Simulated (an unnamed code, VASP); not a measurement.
# Cross-check of HfN2 between VASP and the unnamed code

Wanted: the spread between two codes on one cell, functional and k mesh. The cell is invented: As first built, before any earlier steps moved the atoms (in the runner's words): it takes the WN2 structure with some of its atoms replaced by other elements, volume scaled by an estimate. It may not be a known or stable phase. The cell is taken from a series of VASP runs on this material, whose earlier steps may have relaxed, scaled or displaced it; both programs get it as it stands. Other levels of theory on this material are compared in a session of their own. Valence electrons are named where the data sets of a main pair hold unlike numbers.

Program: the unnamed code. Level of theory: plane waves, with VASP 6.6.1 beside it; band structure at PBEsol. Results are calculated unless marked as measured.

**1. Set-up**

The structure is hexagonal, space group P-6m2 (No. 187). The conventional cell has a = 3.227 Å, b = 3.227 Å, c = 3.774 Å, α = 90.00°, β = 90.00°, γ = 120.00°. Hf has 6 N at 2.20 Å nearest. Nearest to N lie 1 N at 1.42 Å and 3 Hf at 2.20 Å. As first built, before any earlier steps moved the atoms (in the runner's words): sites of the WN2 structure (space group 187) filled with other elements, volume scaled by an estimate. Farther neighbours and most contacts between anions are not listed.

As a file:

```cif
data_structure
_symmetry_space_group_name_H-M 'P 1'
_symmetry_Int_Tables_number 1
_cell_length_a 3.2268
_cell_length_b 3.2268
_cell_length_c 3.7742
_cell_angle_alpha 90.000
_cell_angle_beta 90.000
_cell_angle_gamma 120.000
_cell_volume 34.03
loop_
_atom_site_label
_atom_site_type_symbol
_atom_site_fract_x
_atom_site_fract_y
_atom_site_fract_z
_atom_site_occupancy
Hf1 Hf 0.66667 0.33333 0.50000 1
N2 N 0.00000 0.00000 0.81181 1
N3 N 0.00000 0.00000 0.18819 1
```

**2. VASP: band structure, PBEsol**

A single point gives forces, pressure and levels at one fixed geometry, so differences don't come from the geometry; what else differs is listed under the comparison.

Lines of VASP's logs that name or quote its potential files are left out.

File INCAR:

```
SYSTEM = HfN2
PREC = Accurate
ENCUT = 520
EDIFF = 1E-06
NELM = 100
ISMEAR = 0
SIGMA = 0.05
LREAL = .FALSE.
ALGO = Normal
GGA = PS
LORBIT = 11
LWAVE = .FALSE.
LCHARG = .FALSE.
```

File POSCAR:

```
HfN2
1.0
    3.2267951798     -0.0000001142      0.0000000000
   -1.6133982797      2.7944862001      0.0000000000
    0.0000000000      0.0000000000      3.7742408865
Hf N
1 2
Direct
    0.6666666700      0.3333333300      0.5000000000
    0.0000000000      0.0000000000      0.8118065567
    0.0000000000      0.0000000000      0.1881934433
```

File KPOINTS:

```
Automatic mesh
0
Gamma
8 8 6
0 0 0
```

File KPOINTS_OPT:

```
Line mode
16
Line-mode
Reciprocal
  0.00000000   0.00000000   0.00000000 GAMMA
  0.50000000   0.00000000   0.00000000 M

  0.50000000   0.00000000   0.00000000 M
  0.33333333   0.33333333   0.00000000 K

  0.33333333   0.33333333   0.00000000 K
  0.00000000   0.00000000   0.00000000 GAMMA

  0.00000000   0.00000000   0.00000000 GAMMA
  0.00000000   0.00000000   0.50000000 A

  0.00000000   0.00000000   0.50000000 A
  0.50000000   0.00000000   0.50000000 L

  0.50000000   0.00000000   0.50000000 L
  0.33333333   0.33333333   0.50000000 H

  0.33333333   0.33333333   0.50000000 H
  0.00000000   0.00000000   0.50000000 A

  0.50000000   0.00000000   0.50000000 L
  0.50000000   0.00000000   0.00000000 M

  0.33333333   0.33333333   0.00000000 K
  0.33333333   0.33333333   0.50000000 H
```

PAW data sets: Hf_pv and N (PBE family, release 64).

Run with:

```sh
> mpirun -np 1 vasp_std
```

Numbers of over 12 decimals in the logs are rounded to 6 here.

Log:

```text
[banner, memory and clock lines left out]
running    1 mpi-ranks, on    1 nodes
 distrk:  each k-point on    1 cores,    1 groups
 distr:  one band on    1 cores,    1 groups

 POSCAR found type information on POSCAR HfN
 POSCAR found :  2 types and       3 ions
|                                                                             |
|               ----> ADVICE to this user running VASP <----                  |
|                                                                             |
|     You enforced a specific xc type in the INCAR file but a different       |
|     [... a line on the potential file left out ...]
|     I HOPE YOU KNOW WHAT YOU ARE DOING!                                     |
|                                                                             |

 LDA part: xc-table for (Slater+PW92), standard interpolation
 POSCAR, INCAR and KPOINTS ok, starting setup
 FFT: planning ... GRIDC
 FFT: planning ... GRID_SOFT
 FFT: planning ... GRID
 WAVECAR not read
 entering main loop
       N       E                     dE             d eps       ncg     rms          rms(c)
DAV:   1     0.641704250778E+02    0.64170E+02   -0.11191E+04  1120   0.138E+03
DAV:   2    -0.307115802253E+02   -0.94882E+02   -0.92441E+02  1390   0.294E+02
DAV:   3    -0.341570735734E+02   -0.34455E+01   -0.34387E+01  1516   0.521E+01
DAV:   4    -0.341819029824E+02   -0.24829E-01   -0.24820E-01  1372   0.479E+00
DAV:   5    -0.341822613671E+02   -0.35838E-03   -0.35834E-03  1522   0.502E-01    0.556E+01
DAV:   6    -0.305025581811E+02    0.36797E+01   -0.22908E+01  1366   0.273E+01    0.464E+01
DAV:   7    -0.303374458379E+02    0.16511E+00   -0.23464E+00  1360   0.994E+00    0.259E+01
DAV:   8    -0.302866352514E+02    0.50811E-01   -0.59491E-01  1464   0.504E+00    0.355E+00
DAV:   9    -0.302694309447E+02    0.17204E-01   -0.97379E-02  1366   0.223E+00    0.197E+00
DAV:  10    -0.302686638965E+02    0.76705E-03   -0.60425E-03  1420   0.563E-01    0.249E-01
DAV:  11    -0.302686046624E+02    0.59234E-04   -0.51982E-04  1444   0.175E-01    0.453E-01
DAV:  12    -0.302686153443E+02   -0.10682E-04   -0.12181E-04  1436   0.743E-02    0.664E-02
DAV:  13    -0.302686156588E+02   -0.31449E-06   -0.26177E-06  1328   0.144E-02
   1 F= -.30268616E+02 E0= -.30268168E+02  d E =-.895626E-03
 Start KPOINTS_OPT (optional k-point list driver)
k-point batch [1-40\144]
       N       E                     dE             ncg
DAV:   1    -0.318069846421E+04   -0.26244E+05     1120
DAV:   2    -0.666660749240E+04   -0.34859E+04     1424
DAV:   3    -0.679472360612E+04   -0.12812E+03     1528
DAV:   4    -0.679583189730E+04   -0.11083E+01     1306
DAV:   5    -0.679584791284E+04   -0.16016E-01     1558
DAV:   6    -0.679584831419E+04   -0.40136E-03     1306
DAV:   7    -0.679584832701E+04   -0.12817E-04     1542
DAV:   8    -0.679584832742E+04   -0.40830E-06      932
[...]
k-point batch [121-144\144]
       N       E                     dE             ncg
DAV:   1     0.862454272186E+04   -0.21781E+05      672
DAV:   2     0.653848773482E+04   -0.20861E+04      846
DAV:   3     0.646300142125E+04   -0.75486E+02      942
DAV:   4     0.646241500573E+04   -0.58642E+00      812
DAV:   5     0.646240506925E+04   -0.99365E-02      948
DAV:   6     0.646240480112E+04   -0.26813E-03      816
DAV:   7     0.646240479194E+04   -0.91879E-05      938
DAV:   8     0.646240479161E+04   -0.32704E-06      638
```

From OUTCAR (step 2):

```text
ion  position               nearest neighbor table
   1  0.667  0.333  0.500-   2 2.20   3 2.20   2 2.20   3 2.20   2 2.20   3 2.20
   2  0.000  0.000  0.812-   3 1.42   1 2.20   1 2.20   1 2.20
   3  0.000  0.000  0.188-   2 1.42   1 2.20   1 2.20   1 2.20

  LATTYP: Found a hexagonal cell.
 ALAT       =     3.2267951798
 C/A-ratio  =     1.1696561685

 Subroutine GETGRP returns: Found 12 space group operations
 (whereof 12 operations were pure point group operations)

The static configuration has the point symmetry D_3h.

 Found     40 irreducible k-points:

   k-points           NKPTS =     40   k-points in BZ     NKDIM =     40   number of bands    NBANDS=     14

   dimension x,y,z NGX =    24 NGY =   24 NGZ =   28
   dimension x,y,z NGXF=    48 NGYF=   48 NGZF=   56

   ENCUT  =  520.0 eV  38.22 Ry    6.18 a.u.   6.00  6.00  7.02*2*pi/ulx,y,z

   NELECT =      20.0000    total number of electrons

 k-points in reciprocal lattice and weights: Automatic mesh
   0.00000000  0.00000000  0.00000000       0.003
   0.12500000 -0.00000000  0.00000000       0.016
   0.25000000 -0.00000000  0.00000000       0.016
   0.37500000 -0.00000000  0.00000000       0.016
   0.50000000 -0.00000000  0.00000000       0.008
   0.12500000  0.12500000  0.00000000       0.016
   0.25000000  0.12500000  0.00000000       0.031
   0.37500000  0.12500000  0.00000000       0.031
   0.25000000  0.25000000  0.00000000       0.016
[...]
0.25000000  0.25000000  0.50000000       0.016
   0.37500000  0.25000000  0.50000000       0.016

 average (electrostatic) potential at core
       1 -36.0569       2 -63.3741       3 -63.3741

 E-fermi :   5.7975

 k-point     1 :       0.0000    0.0000    0.0000
  band No.  band energies     occupation
    ...
      6      -3.3162      2.00000
      7       0.6415      2.00000
      8       0.6415      2.00000
      9       5.3381      2.00000
     10       5.3381      2.00000
     11       6.2950      0.00000
     12       9.1078      0.00000
     13       9.7711      0.00000
     14       9.7711      0.00000

 k-point     2 :       0.1250   -0.0000    0.0000
  band No.  band energies     occupation
    ...
      6      -3.1039      2.00000
      7       0.1451      2.00000
      8       0.7610      2.00000
      9       5.0969      2.00000
     10       5.3185      2.00000
     11       6.4099      0.00000
     12       8.5428      0.00000
     13       9.8880      0.00000
     14      11.1838      0.00000

 k-point     3 :       0.2500   -0.0000    0.0000
  band No.  band energies     occupation
    ...
      6      -2.6544      2.00000
      7      -0.6981      2.00000
      8       1.0324      2.00000
      9       4.6006      2.00000
     10       5.1716      2.00000
     11       5.9843      0.00000
     12       9.0948      0.00000
     13      10.3286      0.00000
     14      12.0605      0.00000

  Total        0.0051287      0.0051287     -0.0028190     -0.0000000      0.0000000     -0.0000000
  in kB        0.2414423      0.2414422     -0.1327083     -0.0000001      0.0000000     -0.0000000
  external PRESSURE =       0.1167254 kB  Pullay stress =       0.0000000 kB

  energy-cutoff  :      520.00
  volume of cell :       34.03
      direct lattice vectors                 reciprocal lattice vectors
     3.226795180 -0.000000114  0.000000000     0.309905019  0.178923848  0.000000000
    -1.613398280  2.794486200  0.000000000     0.000000013  0.357847543  0.000000000
     0.000000000  0.000000000  3.774240886     0.000000000  0.000000000  0.264953942

 POSITION                                       TOTAL-FORCE (eV/Angst)
 -----------------------------------------------------------------------------------
      1.61340      0.93150      1.88712        -0.000000      0.000000      0.000000
      0.00000      0.00000      3.06395         0.000000     -0.000000      0.001328
      0.00000      0.00000      0.71029         0.000000     -0.000000     -0.001328
 -----------------------------------------------------------------------------------
    total drift:                               -0.000027      0.000016      0.000000

  FREE ENERGIE OF THE ION-ELECTRON SYSTEM (eV)
  ---------------------------------------------------
  free  energy   TOTEN  =       -30.2686156588 eV

  energy  without entropy=      -30.2677200325  energy(sigma->0) =      -30.26816785

 total charge
# of ion       s       p       d       tot
------------------------------------------
    1        0.331   6.648   1.664   8.644
    2        1.229   2.520   0.000   3.749
    3        1.229   2.520   0.000   3.749
--------------------------------------------------
tot          2.790  11.688   1.664  16.142

[... 3 further parts left out ...]
```

The k-mesh is coarse for a metal. Spin-orbit coupling is off here; with elements this heavy it splits and shifts levels by tenths of an eV or more. Harder data sets than Hf_pv exist (the GW ones), and pressures, volumes and forces can shift noticeably with them. The PAW data sets were made with PBE, which is usual practice but a small mismatch for other functionals.

**Rerun: the electronic cycle stopped too early and LASPH was left off**

The electronic cycle of VASP's band run in step 2 ended like this:

```text
DAV:  11    -0.302686046624E+02    0.59234E-04   -0.51982E-04  1444   0.175E-01    0.453E-01
DAV:  12    -0.302686153443E+02   -0.10682E-04   -0.12181E-04  1436   0.743E-02    0.664E-02
DAV:  13    -0.302686156588E+02   -0.31449E-06   -0.26177E-06  1328   0.144E-02
```

It met EDIFF = 1e-06 eV while the density's residual, rms(c) in the last column, was still 0.0066. EDIFF only tests the change in energy from one step to the next, and that can pause while the density is still moving.

The input of the same run doesn't set LASPH, which is off by default. Inside the PAW spheres, exchange and correlation then miss part of what the density's non-spherical shape contributes. That usually matters most for d and f shells, such as those of Hf, and VASP doesn't warn of it.

The rerun has a tighter EDIFF and turns LASPH on. Its thresholds are tighter too, and the first input is also run with tightened thresholds, to tell their effect from the setting's. Changes to INCAR:

```diff
-EDIFF = 1E-06
+EDIFF = 1E-09
-NELM = 100
+NELM = 300
+KPAR = 2
+LASPH = .TRUE.
```

KPAR shares the k points among the ranks. Started by `mpirun -np 2 vasp_std`, it ends with:

```text
DAV:  17    -0.302770631636E+02    0.10475E-08   -0.33743E-09  1046   0.362E-04    0.271E-04
DAV:  18    -0.302770631621E+02    0.15248E-08   -0.17249E-10   686   0.130E-04    0.241E-04
DAV:  19    -0.302770631615E+02    0.63915E-09   -0.25466E-11   656   0.486E-05
   1 F= -.30277063E+02 E0= -.30276623E+02  d E =-.880906E-03
```

The runs of the test:

| run | EDIFF (eV) | last rms(c) | LASPH | pressure (GPa) | largest force (eV/Å) |
| --- | --- | --- | --- | --- | --- |
| first run | 1e-06 | 6.6e-03 | off | 0.01 | 0.001 |
| tighter thresholds | 1e-08 | 2.5e-04 | off | 0.01 | 0.002 |
| test | 1e-08 | 2.3e-04 | on | 0.01 | 0.024 |
| rerun | 1e-09 | 2.4e-05 | on | 0.01 | 0.024 |

The last step of the series changes these results by at most 0.01 GPa and 0.001 eV/Å, which is about how well the rerun is converged in these settings. The first run was on 1 MPI rank of Intel Xeon Platinum 8488C (Sapphire Rapids), shared host. The new runs used another build of VASP 6.6.1, on 2 MPI ranks of AMD EPYC (Zen 4) in a virtual machine, shared host.

The largest force goes from 0.001 to 0.024 eV/Å. Single force components change by up to 0.025 eV/Å. These values supersede the first ones. Other numbers and conclusions above still rest on the first settings, and may be off too.

[end of part 1 of 2]

[Lines on the potential files, build, host, timing and source positions are cut from VASP's logs without a mark.]

[Logs are printed without paths, hosts, clocks, repeated set-up lines and the standing remarks that a program may print on its own settings, such as how far it seeks lower states.]

[Hosts, paths, dates, database ids (printed as entryN), source tags and the programs' standing remarks are cut or masked in the printed files.]
